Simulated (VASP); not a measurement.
# MgO (P-6m2) in VASP: a series of runs, part 2 of 2

VASP 6.6.1. Earlier steps stand in the parts before.

## Step 3: Single point, LDA (strain +0.000 along x and y, +0.015 along z)

INCAR

```
PREC = Accurate ; ENCUT = 600
EDIFF = 1E-6 ; ISMEAR = 0
SIGMA = 0.05 ; LREAL = F
LASPH = T ; NELM = 120
ALGO = Normal ; ISIF = 2
LWAVE = F ; LCHARG = F
GGA = CA ; NBANDS = 15
GGA_COMPAT = F
```

KPOINTS

```
regular mesh
0
Gamma
  9 9 8
```

POSCAR

```
MgO
1.0
    2.9380209034      0.0000000000      0.0000000000
   -1.4690104517      2.5444007392      0.0000000000
    0.0000000000      0.0000000000      2.7198752000
Mg O
1 1
Direct
    0.0000000000      0.0000000000      0.0000000000
    0.3333333333      0.6666666667      0.5000000000
```

Potentials or basis: VASP PAW LDA potentials, release 64 (Mg_sv, O).

Run with:

```console
> cat potpaw_LDA.64/Mg_sv/POTCAR potpaw_LDA.64/O/POTCAR > POTCAR
> mpirun -np 1 vasp_std > vasp.out
```

OUTCAR:

```text
PREC = Accurate
   ENCUT = 600
   EDIFF = 1E-6
   ISMEAR = 0
   LREAL = F
   LASPH = T
   NELM = 120
   ISIF = 2
   GGA = CA

 ion  position               nearest neighbor table
   1  0.000  0.000  0.000-
   2  0.333  0.667  0.500-

  LATTYP: Found a hexagonal cell.
 ALAT       =     2.9380209034
 C/A-ratio  =     0.9257507994

  Lattice vectors:

 A1 = (   2.9380209034,   0.0000000000,   0.0000000000)
 A2 = (  -1.4690104517,   2.5444007392,   0.0000000000)
[... 608 lines left out ...]
      9      10.6197      0.00000
     10      13.7021      0.00000
     11      14.3987      0.00000
     12      19.2778      0.00000
     13      19.7804      0.00000
     14      23.7816      0.00000
     15      25.8789      0.00000

 [... further k-points ...]
[... 5 lines left out ...]
  --------------------------------------------------------------------------------------
  -------------------------------------------------------------------------------------
  Total       -1.0509071     -1.0509071     -2.2134911      0.0000000     -0.0000000      0.0000000
  in kB      -82.8105238    -82.8105238   -174.4210900      0.0000000     -0.0000000      0.0000000
  external PRESSURE =    -113.3473792 kB  Pullay stress =       0.0000000 kB

 VOLUME and BASIS-vectors are now :
 -----------------------------------------------------------------------------
  energy-cutoff  :      600.00
  volume of cell :       20.33
      direct lattice vectors                 reciprocal lattice vectors
     2.938020903  0.000000000  0.000000000     0.340365175  0.196509926  0.000000000
    -1.469010452  2.544400739  0.000000000     0.000000000  0.393019851  0.000000000
     0.000000000  0.000000000  2.719875200     0.000000000  0.000000000  0.367663928

 POSITION                                       TOTAL-FORCE (eV/Angst)
 -----------------------------------------------------------------------------------
      0.00000      0.00000      0.00000         0.000000      0.000000      0.000000
     -0.00000      1.69627      1.35994        -0.000000      0.000000      0.000000
 -----------------------------------------------------------------------------------
    total drift:                                0.000000     -0.000000     -0.000000

  FREE ENERGIE OF THE ION-ELECTRON SYSTEM (eV)
  ---------------------------------------------------
  free  energy   TOTEN  =       -12.4882997606 eV

  energy  without entropy=      -12.4882997606  energy(sigma->0) =      -12.48829976
```

OSZICAR:

```text
N       E                     dE             d eps       ncg     rms          rms(c)
DAV:   1     0.131594996047E+03    0.13159E+03   -0.11095E+04  1800   0.138E+03
DAV:   2    -0.980887962103E+01   -0.14140E+03   -0.13513E+03  2199   0.372E+02
DAV:   3    -0.142073567389E+02   -0.43985E+01   -0.43845E+01  2184   0.668E+01
DAV:   4    -0.142656475001E+02   -0.58291E-01   -0.58285E-01  2115   0.766E+00
DAV:   5    -0.142666081256E+02   -0.96063E-03   -0.96062E-03  2255   0.815E-01    0.860E+00
DAV:   6    -0.125842502137E+02    0.16824E+01   -0.24730E+00  1842   0.151E+01    0.293E+00
DAV:   7    -0.125276549540E+02    0.56595E-01   -0.14348E-01  2003   0.309E+00    0.171E+00
DAV:   8    -0.124893361781E+02    0.38319E-01   -0.61296E-02  2143   0.223E+00    0.359E-01
DAV:   9    -0.124882456858E+02    0.10905E-02   -0.40440E-03  2143   0.523E-01    0.100E-01
DAV:  10    -0.124883341391E+02   -0.88453E-04   -0.20288E-04  2199   0.203E-01    0.736E-02
DAV:  11    -0.124882999599E+02    0.34179E-04   -0.57732E-05  1982   0.903E-02    0.382E-03
DAV:  12    -0.124882997606E+02    0.19924E-06   -0.17340E-06  2213   0.168E-02
   1 F= -.12488300E+02 E0= -.12488300E+02  d E =-.296766E-17
```

stdout:

```text
POSCAR found type information on POSCAR MgO
 POSCAR found :  2 types and       2 ions
 scaLAPACK will be used
 LDA part: xc-table for (Slater(with rela. corr.)+CA(PZ))
 , standard interpolation
 POSCAR, INCAR and KPOINTS ok, starting setup
 FFT: planning ... GRIDC
 FFT: planning ... GRID_SOFT
 FFT: planning ... GRID
 WAVECAR not read
 entering main loop
```

It took 8.9 s on 1 thread of Intel Xeon Platinum 8488C (Sapphire Rapids), shared host; peak memory 0.13 GiB.

What came out:

- Free energy: -12.4883 eV
- Pressure: -11.3 GPa
- Band gap on the k mesh: 2.87 eV, indirect (least direct gap 3.34 eV)

Caveat: the cell differs from its parent crystal (strain +0.000 along x and y, +0.015 along z); the cutoff is under 1.25 times the usual one of these potentials, so pressure, stress and relaxed cells hold a basis-set (Pulay) error. A k mesh can miss the band edges.

## Step 4: Single point, LDA (strain -0.015 along x and y, -0.015 along z)

INCAR

```
SYSTEM = MgO
  PREC = Accurate
  ENCUT = 600
  EDIFF = 1E-6
  ISMEAR = 0
  SIGMA = 0.05
  LREAL = .FALSE.
  LASPH = .TRUE.
  NELM = 120
  ALGO = Normal
  ISIF = 2
  LWAVE = .FALSE.
  LCHARG = .FALSE.
  GGA = CA
  NBANDS = 15
  GGA_COMPAT = .FALSE.
```

KPOINTS

```
Automatic mesh
0
G
  9 9 8
  0 0 0
```

POSCAR

```
MgO
1.0
    2.8939505899      0.0000000000      0.0000000000
   -1.4469752949      2.5062347281      0.0000000000
    0.0000000000      0.0000000000      2.6394848000
Mg O
1 1
Direct
    0.0000000000      0.0000000000      0.0000000000
    0.3333333333      0.6666666667      0.5000000000
```

Run with:

```console
> cat potpaw_LDA.64/Mg_sv/POTCAR potpaw_LDA.64/O/POTCAR > POTCAR
> mpirun -np 1 vasp_std > vasp.out
```

Wall time 20 s (1 thread of AMD EPYC 7R13 (Zen 3), shared host); peak memory 0.1 GiB.

The run converged. Its results:

```yaml
Free_energy: -12.5430 eV
Pressure: -3.2 GPa
Band_gap_on_the_k_mesh: 3.32 eV, indirect (least direct gap 3.73 eV)
```

Stress tensor (GPa, compression positive):
```
-3.35  0.00  0.00
 0.00 -3.35  0.00
 0.00  0.00 -2.81
```

Levels at points of the mesh, in eV from the valence-band top:
```tsv
k point	band 6	band 7	band 8	band 9	band 10	band 11
(0.00, 0.00, 0.00)	-0.64	-0.64	-0.41	3.32	11.77	15.68
(0.00, 0.00, 0.50)	-5.63	-0.10	-0.10	8.55	9.26	17.62
```

Caveat: the cell differs from its parent crystal (strain -0.015 along x and y, -0.015 along z); the cutoff is under 1.25 times the usual one of these potentials, so pressure, stress and relaxed cells hold a basis-set (Pulay) error. A k mesh can miss the band edges.

## Step 5: Single point, LDA (strain -0.015 along x and y, -0.030 along z)

INCAR

```
SYSTEM = MgO
  PREC = Accurate
  ENCUT = 600
  EDIFF = 1E-6
  ISMEAR = 0
  SIGMA = 0.05
  LREAL = .False.
  LASPH = .True.
  NELM = 120
  ALGO = Normal
  ISIF = 2
  LWAVE = .False.
  LCHARG = .True.
  LELF = .True.
  LVHAR = .True.
  NBANDS = 15
  GGA_COMPAT = .False.
```

KPOINTS

```
regular mesh
0
Gamma
  9 9 8
  0 0 0
```

POSCAR: that of step 4 with these lines changed.

```diff
@@ -4,3 +4,3 @@
    -1.4469752949      2.5062347281      0.0000000000
-    0.0000000000      0.0000000000      2.6394848000
+    0.0000000000      0.0000000000      2.5992896000
 Mg O
```

Run with:

```console
> cat potpaw_LDA.64/Mg_sv/POTCAR potpaw_LDA.64/O/POTCAR > POTCAR
> mpirun -np 1 vasp_std > vasp.out
```

It took 9.6 s on 1 thread of Intel Xeon Platinum 8259CL at 2.50GHz (Skylake/Cascade Lake), shared host; peak memory 0.13 GiB.

It converged, with:

* Free energy: -12.5383 eV
* Pressure: -0.4 GPa
* Band gap on the k mesh: 3.34 eV, indirect (least direct gap 3.72 eV)

Stress tensor (GPa, compression positive):
```
-3.72  0.00  0.00
 0.00 -3.72  0.00
 0.00  0.00  6.31
```

Levels at points of the mesh, in eV from the valence-band top:
```csv
k point,band 4,band 5,band 6,band 7,band 8,band 9,band 10,band 11,band 12,band 13
"(0.00, 0.00, 0.00)",-39.74,-17.61,-0.86,-0.86,-0.39,3.34,11.78,15.46,15.46,20.12
"(0.00, 0.00, 0.50)",-39.79,-16.27,-5.78,-0.27,-0.27,8.48,9.37,17.57,17.57,18.39
```

Caveat: the cell differs from its parent crystal (strain -0.015 along x and y, -0.030 along z); the cutoff is under 1.25 times the usual one of these potentials, so pressure, stress and relaxed cells hold a basis-set (Pulay) error. A k mesh can miss the band edges.

## Step 6: Summary

| cell | gap on the mesh (eV) | pressure (GPa) |
| --- | --- | --- |
| a = 2.850, b = 2.850, c = 2.680 Å, angles 90.0, 90.0, 120.0°, 2 atoms | 3.35 | -1.5 |
| a = 2.938, b = 2.938, c = 2.720 Å, angles 90.0, 90.0, 120.0°, 2 atoms | 2.87 | -11.3 |
| a = 2.894, b = 2.894, c = 2.639 Å, angles 90.0, 90.0, 120.0°, 2 atoms | 3.32 | -3.2 |
| a = 2.894, b = 2.894, c = 2.599 Å, angles 90.0, 90.0, 120.0°, 2 atoms | 3.34 | -0.4 |

Alike in all rows: task single point; level LDA; potentials or basis VASP PAW LDA potentials, release 64 (Mg_sv, O); no spin polarisation; k mesh 9 × 9 × 8; cutoff (eV) 600; smearing gaussian 0.05 eV.

Caveats: the cutoff is under 1.25 times the usual one of these potentials, so pressure, stress and relaxed cells hold a basis-set (Pulay) error.

Absolute energies hang on the potentials; compare differences alone.

A closer look at the VASP input:

There is a fault in the input of the VASP runs behind these results. With these potentials the plane-wave cutoff is too low for an accurate stress. An incomplete basis shows most in the stress, where it acts as a false pressure (Pulay stress), and so also in a relaxed cell. The usual choice for stresses is about 1.3 times the largest ENMAX.

The runs in the next table were repeated with the change shown and all else as before.

| run | change | quantity | first run | second run |
| --- | --- | --- | --- | --- |
| step 5: MgO, LDA, 9×9×8 mesh, Mg_sv, input cell of 9.43 Å³ per atom | ENCUT 600 → 650 | pressure (GPa) | -0.37 | -0.74 |
| MgO, LDA, 9×9×8 mesh, Mg_sv, input cell of 9.42 Å³ per atom; its input isn't in this part, but step 6 uses its results | ENCUT 600 → 650 | pressure (GPa) | -1.50 | -1.86 |
| step 4: MgO, LDA, 9×9×8 mesh, Mg_sv, input cell of 9.57 Å³ per atom | ENCUT 600 → 650 | pressure (GPa) | -3.17 | -3.52 |
| step 3: MgO, LDA, 9×9×8 mesh, Mg_sv, input cell of 10.17 Å³ per atom | ENCUT 600 → 650 | pressure (GPa) | -11.33 | -11.65 |

As far as this setting goes, the second runs' values are the better ones. The other settings and the input cells are as before, and weren't tested. What the text above works out from the first values needs another look.

All runs used VASP 6.6.1, the later ones in a build with local bug fixes that don't change this comparison. The second runs took 6.9 s to 10 s each on one core of an Intel Xeon, on a shared host.
